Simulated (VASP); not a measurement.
# Gd3S (Pm-3m) in VASP: single point with PBE

Aim: the single point of Gd3S with PBE.

Program: VASP 6.6.1. These are calculated values, not measurements. Logs are shortened: lines on timing, memory, paths and dates and some standing lists are left out, and cuts for length are marked.

**1. The cell of the first run**

Symmetry: Pm-3m, No. 221, cubic system. The conventional cell has a = 4.640 Å, b = 4.640 Å, c = 4.640 Å, α = 90.00°, β = 90.00°, γ = 90.00°. Gd (site symmetry 4/mmm) has 8 Gd at 3.28 Å and 4 S at 3.28 Å within 4.3 Å. Within 4.3 Å of S (site symmetry m-3m) lie 12 Gd at 3.28 Å.

The cell was generated, and may not be a known phase.

**2. Single point, PBE, collinear spin, ferromagnetic start**

File INCAR:

```
SYSTEM = Gd3S
PREC     = Accurate       ! precision mode
ENCUT    = 600            ! plane-wave cutoff, eV
EDIFF    = 1E-6           ! SCF threshold, eV
ISMEAR   = 0              ! smearing method
SIGMA    = 0.1            ! smearing width, eV
LREAL    = .FALSE.        ! projectors in reciprocal space
LASPH    = .TRUE.         ! aspherical terms in the spheres
NELM     = 200            ! most SCF steps
ALGO     = Normal         ! electronic algorithm
ISIF     = 2              ! what is computed and relaxed
LWAVE    = .FALSE.        ! write WAVECAR
LCHARG   = .FALSE.        ! write CHGCAR
ISPIN    = 2              ! spin polarisation
MAGMOM   = 7 7 7 0        ! initial moments
LORBIT   = 11             ! projections on sites
LMAXMIX  = 6              ! l up to which the mixer works
GGA      = PE             ! functional
NBANDS   = 42             ! bands
GGA_COMPAT= .FALSE.
```

File KPOINTS:

```
regular mesh
0
G
  4 4 4
  0 0 0
```

File POSCAR:

```
Gd3S
1.0
    4.6398963300      0.0000000000      0.0000000000
    0.0000000000      4.6398963300      0.0000000000
    0.0000000000      0.0000000000      4.6398963300
Gd S
3 1
Direct
    0.0000000000      0.5000000000      0.5000000000
    0.5000000000      0.0000000000      0.5000000000
    0.5000000000      0.5000000000      0.0000000000
    0.0000000000      0.0000000000      0.0000000000
```

Potentials or basis: VASP PAW PBE potentials, release 64 (Gd, S).

Command:

```bash
cat potpaw_PBE.64/Gd/POTCAR potpaw_PBE.64/S/POTCAR > POTCAR
mpirun -np 1 vasp_std > vasp.out
```

OUTCAR:

```text
SYSTEM = Gd3S
   PREC = Accurate
   ENCUT = 600
   EDIFF = 1E-6
   ISMEAR = 0
   LREAL = .FALSE.
   LASPH = .TRUE.
   NELM = 200
   ISIF = 2
   ISPIN = 2
   LORBIT = 11
   GGA = PE

 ion  position               nearest neighbor table
   1  0.000  0.500  0.500-   2 3.28   3 3.28   3 3.28   2 3.28   2 3.28   3 3.28   3 3.28   2 3.28

   2  0.500  0.000  0.500-   1 3.28   3 3.28   3 3.28   1 3.28   3 3.28   3 3.28   1 3.28   1 3.28

   3  0.500  0.500  0.000-   1 3.28   2 3.28   1 3.28   2 3.28   2 3.28   2 3.28   1 3.28   1 3.28

   4  0.000  0.000  0.000-

  LATTYP: Found a simple cubic cell.
 ALAT       =     4.6398963300

  Lattice vectors:

 A1 = (   4.6398963300,   0.0000000000,   0.0000000000)
 A2 = (   0.0000000000,   4.6398963300,   0.0000000000)
 A3 = (   0.0000000000,   0.0000000000,   4.6398963300)

Analysis of symmetry for initial positions (statically):
=====================================================================
 Subroutine PRICEL returns:
 Original cell was already a primitive cell.

 Routine SETGRP: Setting up the symmetry group for a
 simple cubic supercell.

 Subroutine GETGRP returns: Found 48 space group operations
 (whereof 48 operations were pure point group operations)
 out of a pool of 48 trial point group operations.

The static configuration has the point symmetry O_h .

Analysis of symmetry for dynamics (positions and initial velocities):
=====================================================================
 Subroutine PRICEL returns:
 Original cell was already a primitive cell.

 Routine SETGRP: Setting up the symmetry group for a
 simple cubic supercell.

 Subroutine GETGRP returns: Found 48 space group operations
 (whereof 48 operations were pure point group operations)
 out of a pool of 48 trial point group operations.

The dynamic configuration has the point symmetry O_h .

Analysis of structural, dynamic, and magnetic symmetry:
=====================================================================
 Subroutine PRICEL returns:
 Original cell was already a primitive cell.

 Routine SETGRP: Setting up the symmetry group for a
 simple cubic supercell.

 Subroutine GETGRP returns: Found 48 space group operations
 (whereof 48 operations were pure point group operations)
 out of a pool of 48 trial point group operations.

The overall configuration has the point symmetry O_h .

 Subroutine INISYM returns: Found 48 space group operations
 (whereof 48 operations are pure point group operations),
 and found     1 'primitive' translations

----------------------------------------------------------------------------------------

                                     Primitive cell

  volume of cell :      99.8906

  direct lattice vectors                    reciprocal lattice vectors
     4.639896330  0.000000000  0.000000000     0.215522057  0.000000000  0.000000000
     0.000000000  4.639896330  0.000000000     0.000000000  0.215522057  0.000000000
     0.000000000  0.000000000  4.639896330     0.000000000  0.000000000  0.215522057

  length of vectors
     4.639896330  4.639896330  4.639896330     0.215522057  0.215522057  0.215522057

  position of ions in fractional coordinates (direct lattice)
     0.000000000  0.500000000  0.500000000
     0.500000000  0.000000000  0.500000000
     0.500000000  0.500000000  0.000000000
     0.000000000  0.000000000  0.000000000

  ion indices of the primitive-cell ions
   primitive index   ion index
                 1           1
                 2           2
                 3           3
                 4           4

----------------------------------------------------------------------------------------

 KPOINTS: regular mesh

Automatic generation of k-mesh.
 Grid dimensions read from file:
 generate k-points for:    4    4    4

 Generating k-lattice:

  Cartesian coordinates                     Fractional coordinates (reciprocal lattice)
     0.053880514  0.000000000  0.000000000     0.250000000  0.000000000  0.000000000
     0.000000000  0.053880514  0.000000000     0.000000000  0.250000000  0.000000000
     0.000000000  0.000000000  0.053880514     0.000000000  0.000000000  0.250000000

  Length of vectors
     0.053880514  0.053880514  0.053880514

  Shift w.r.t. Gamma in fractional coordinates (k-lattice)
     0.000000000  0.000000000  0.000000000

 Subroutine IBZKPT returns following result:
 ===========================================

 Found     10 irreducible k-points:

 Following reciprocal coordinates:
            Coordinates               Weight
  0.000000  0.000000  0.000000      1.000000
  0.250000  0.000000  0.000000      6.000000
  0.500000  0.000000  0.000000      3.000000
  0.250000  0.250000  0.000000     12.000000
  0.500000  0.250000  0.000000     12.000000
  0.500000  0.500000  0.000000      3.000000
  0.250000  0.250000  0.250000      8.000000
  0.500000  0.250000  0.250000     12.000000
  0.500000  0.500000  0.250000      6.000000
  0.500000  0.500000  0.500000      1.000000
   k-points           NKPTS =     10   k-points in BZ     NKDIM =     10   number of bands    NBANDS=     42
   number of dos      NEDOS =    301   number of ions     NIONS =      4
   total plane-waves  NPLWV =  64000
   dimension x,y,z NGX =    40 NGY =   40 NGZ =   40
   dimension x,y,z NGXF=    80 NGYF=   80 NGZF=   80
   ions per type =               3   1
   NGX,Y,Z   is equivalent  to a cutoff of  14.33, 14.33, 14.33 a.u.
   NGXF,Y,Z  is equivalent  to a cutoff of  28.66, 28.66, 28.66 a.u.
 SYSTEM =  Gd3S
   PREC   = accura    normal or accurate (medium, high low for compatibility)
   ISTART =      0    job   : 0-new  1-cont  2-samecut
   ICHARG =      2    charge: 1-file 2-atom 10-const
   ISPIN  =      2    spin polarized calculation?
   LNONCOLLINEAR =      F non collinear calculations
   LSORBIT =      F    spin-orbit coupling
   LASPH  =      T    aspherical Exc in radial PAW
   ENCUT  =  600.0 eV  44.10 Ry    6.64 a.u.   9.27  9.27  9.27*2*pi/ulx,y,z
   NELM   =    200;   NELMIN=  2; NELMDL= -5     # of ELM steps
   EDIFF  = 0.1E-05   stopping-criterion for ELM
   LREAL  =      F    real-space projection
   EDIFFG = 0.1E-04   stopping-criterion for IOM
   NSW    =      0    number of steps for IOM
   IBRION =     -1    ionic relax: 0-MD 1-quasi-New 2-CG
   NFREE  =      0    steps in history (QN), initial steepest desc. (CG)
   ISIF   =      2    stress and relaxation
   ISYM   =      2    0-nonsym 1-usesym 2-fastsym
   POTIM  = 0.5000    time-step for ionic-motion
   TEBEG  =    0.0;   TEEND  =   0.0 temperature during run
   PSTRESS=    0.0 pullay stress
   NELECT =      60.0000    total number of electrons
   NUPDOWN=      -1.0000    fix difference up-down
   EMIN   =  10.00;   EMAX   =-10.00  energy-range for DOS
   EFERMI =   0.00;   METHOD = LEGACY
   ISMEAR =     0;   SIGMA  =   0.10  broadening in eV -4-tet -1-fermi 0-gaus
   EFERMI_NEDOS =   21; number of points for ismear=-14 and -15
   IALGO  =     38    algorithm
   IMIX   =      4    mixing-type and parameters
     AMIX     =   0.40;   BMIX     =  1.00
     AMIX_MAG =   1.60;   BMIX_MAG =  1.00
  volume/ion in A,a.u.               =      24.97       168.52
  Fermi-wavevector in a.u.,A,eV,Ry     =   1.381286  2.610252 25.959253  1.907951
  Thomas-Fermi vector in A             =   2.506085
   LORBIT       =     11    0 simple, 1 ext, 2 COOP (PROOUT), +10 PAW based schemes
   GGA     = PE    functional components
   LHFCALC =     F    Hartree Fock is set to
   AEXX    =    0.0000 exact exchange contribution
   IVDW    =     0    specifies the selected vdW correction
   LEPSILON=     F    determine dielectric tensor
   LRPA    =     F    only Hartree local field effects (RPA)
 spin polarized calculation
 Gauss-broadening in eV      SIGMA  =   0.10
  energy-cutoff  :      600.00
  volume of cell :       99.89
 maximum number of plane-waves:      3362
 NGX is ok and might be reduce to    40
   NGX = 19   NGY = 19   NGZ = 19

 number of electron      60.0000010 magnetization      22.0836080

 Free energy of the ion-electron system (eV)
  ---------------------------------------------------
  ext. energy  EPLUGINS =         0.00000000
  ---------------------------------------------------
  free energy    TOTEN  =       -40.42671305 eV

  energy without entropy =      -40.38351708  energy(sigma->0) =      -40.40511507

 E-fermi :   4.9644     XC(G=0): -10.7297

 val. band max:        4.9582161665   @ k =   0.2500   0.0000   0.0000
 cond. band min:       4.9762744930   @ k =   0.2500   0.2500   0.0000
 fundamental gap:      0.0180583265
 Fermi energy:         4.9644025469

 spin component 1

 k-point     1 :       0.0000    0.0000    0.0000
  band No.  band energies     occupation
      1     -40.3346      1.00000
      2     -40.1328      1.00000
      3     -40.1328      1.00000
      4     -18.2569      1.00000
      5     -18.2569      1.00000
      6     -18.2569      1.00000
[... 34 lines left out ...]
     41       3.2685      1.00000
     42       3.2685      1.00000

 k-point     2 :       0.2500    0.0000    0.0000
  band No.  band energies     occupation
      1     -40.3091      1.00000
      2     -40.1587      1.00000
      3     -40.1326      1.00000
      4     -18.1721      1.00000
      5     -18.1721      1.00000
      6     -18.1341      1.00000
[... 349 lines left out ...]
     41       5.6944      0.00000
     42       5.7096      0.00000

 k-point    10 :       0.5000    0.5000    0.5000
  band No.  band energies     occupation
      1     -40.1988      1.00000
      2     -40.1988      1.00000
      3     -40.1988      1.00000
      4     -18.5505      1.00000
      5     -18.2309      1.00000
      6     -18.2309      1.00000
[... 34 lines left out ...]
     41       5.0165      0.23075
     42       5.8423      0.00000
 Fermi energy:         4.9644025469

 spin component 2

 k-point     1 :       0.0000    0.0000    0.0000
  band No.  band energies     occupation
      1     -37.1697      1.00000
      2     -36.9244      1.00000
      3     -36.9244      1.00000
      4     -16.0680      1.00000
      5     -16.0680      1.00000
      6     -16.0680      1.00000
[... 34 lines left out ...]
     41       5.7712      0.00000
     42       5.8309      0.00000

 k-point     2 :       0.2500    0.0000    0.0000
  band No.  band energies     occupation
      1     -37.1387      1.00000
      2     -36.9559      1.00000
      3     -36.9240      1.00000
      4     -15.9695      1.00000
      5     -15.9695      1.00000
      6     -15.9364      1.00000
[... 349 lines left out ...]
     41       6.5897      0.00000
     42       6.9393      0.00000

 k-point    10 :       0.5000    0.5000    0.5000
  band No.  band energies     occupation
      1     -37.0043      1.00000
      2     -37.0043      1.00000
      3     -37.0043      1.00000
      4     -16.4156      1.00000
      5     -16.0529      1.00000
      6     -16.0529      1.00000
[... 34 lines left out ...]
     41       5.9358      0.00000
     42       7.0200      0.00000

------------------------ aborting loop because EDIFF is reached ----------------------------------------

  FORCE on cell =-STRESS in cart. coord.  units (eV):
  Direction    XX          YY          ZZ          XY          YZ          ZX
  --------------------------------------------------------------------------------------
  -------------------------------------------------------------------------------------
  Total        0.3165484      0.3165484      0.3165484      0.0000000      0.0000000     -0.0000000
  in kB        5.0772181      5.0772181      5.0772181      0.0000000      0.0000000     -0.0000000
  external PRESSURE =       5.0772181 kB  Pullay stress =       0.0000000 kB

 VOLUME and BASIS-vectors are now :
 -----------------------------------------------------------------------------
  energy-cutoff  :      600.00
  volume of cell :       99.89
      direct lattice vectors                 reciprocal lattice vectors
     4.639896330  0.000000000  0.000000000     0.215522057  0.000000000  0.000000000
     0.000000000  4.639896330  0.000000000     0.000000000  0.215522057  0.000000000
     0.000000000  0.000000000  4.639896330     0.000000000  0.000000000  0.215522057

 POSITION                                       TOTAL-FORCE (eV/Angst)
 -----------------------------------------------------------------------------------
      0.00000      2.31995      2.31995         0.000000      0.000000      0.000000
      2.31995      0.00000      2.31995         0.000000      0.000000      0.000000
      2.31995      2.31995      0.00000         0.000000      0.000000      0.000000
      0.00000      0.00000      0.00000         0.000000      0.000000      0.000000
 -----------------------------------------------------------------------------------
    total drift:                               -0.000000     -0.000000     -0.000000

  FREE ENERGIE OF THE ION-ELECTRON SYSTEM (eV)
  ---------------------------------------------------
  free  energy   TOTEN  =       -40.4267130520 eV

  energy  without entropy=      -40.3835170828  energy(sigma->0) =      -40.40511507

 total charge

# of ion       s       p       d       f       tot
--------------------------------------------------
    1        2.068   5.541   0.700   7.030  15.339
    2        2.068   5.541   0.700   7.030  15.339
    3        2.068   5.541   0.700   7.030  15.339
    4        1.326   2.261   0.000   0.000   3.587
--------------------------------------------------
tot          7.529  18.884   2.101  21.090  49.604

 magnetization (x)

# of ion       s       p       d       f       tot
--------------------------------------------------
    1        0.011  -0.063   0.201   6.750   6.900
    2        0.011  -0.063   0.201   6.750   6.900
    3        0.011  -0.063   0.201   6.750   6.900
    4        0.002  -0.038   0.000   0.000  -0.036
--------------------------------------------------
tot          0.034  -0.227   0.604  20.251  20.663
```

It took 9.2 min on 1 thread of Intel Xeon 8481C, shared host; peak memory 0.34 GiB.

What came out:

- Free energy: -40.4267 eV
- Pressure: 0.5 GPa
- Net moment: 22.08 μB per cell
- Site moments: Gd +6.90; S -0.04 μB
- Valence electrons inside the program's atomic spheres: Gd 15.34; S 3.59

Caveat: the highest band isn't always empty, so the run may have too few bands; spin-orbit coupling is left out, which moves the levels of the heavy elements; semilocal functionals describe open f shells poorly, which spoils levels, moments and volumes.

A closer look at the VASP input:

The output of the VASP run above holds a warning:

```
Your highest band is occupied at some k-points! Unless you are
performing a calculation for an insulator or semiconductor, without
unoccupied bands, you have included TOO FEW BANDS!! Please increase
the parameter NBANDS in file INCAR to ensure that the highest band
is unoccupied at all k-points. It is always recommended to include
a few unoccupied bands to accelerate the convergence of
molecular-dynamics runs (even for insulators or semiconductors),
since the presence of unoccupied bands improves wavefunction
prediction and helps to suppress 'band-crossings'.
```

With 42 bands the highest one wasn't always empty. A run without an empty band can't tell whether further states should be occupied, and if they should, its results are off.

So the calculation was run again with this line in the INCAR, and nothing else changed:

```
NBANDS = 59
```

The warning no longer appears.

|  | first run | second run |
| --- | --- | --- |
| energy per atom, σ → 0 (eV) | -10.1013 | -10.1456 |
| pressure (GPa) | 0.51 | 1.52 |
| size of the cell's net moment (μB) | 22.08 | 23.13 |

With the change the energy per atom falls by 0.0443 eV and the net moment rises by 1.05 μB. As far as this setting goes, the second run's values are the better ones. The other settings and the input cell are as before, and weren't tested.

Both runs used VASP 6.6.1, the later one in a build with local bug fixes that don't change this comparison. The second took 5.5 min on one core of an Intel Xeon 6975P-C, on a shared host.
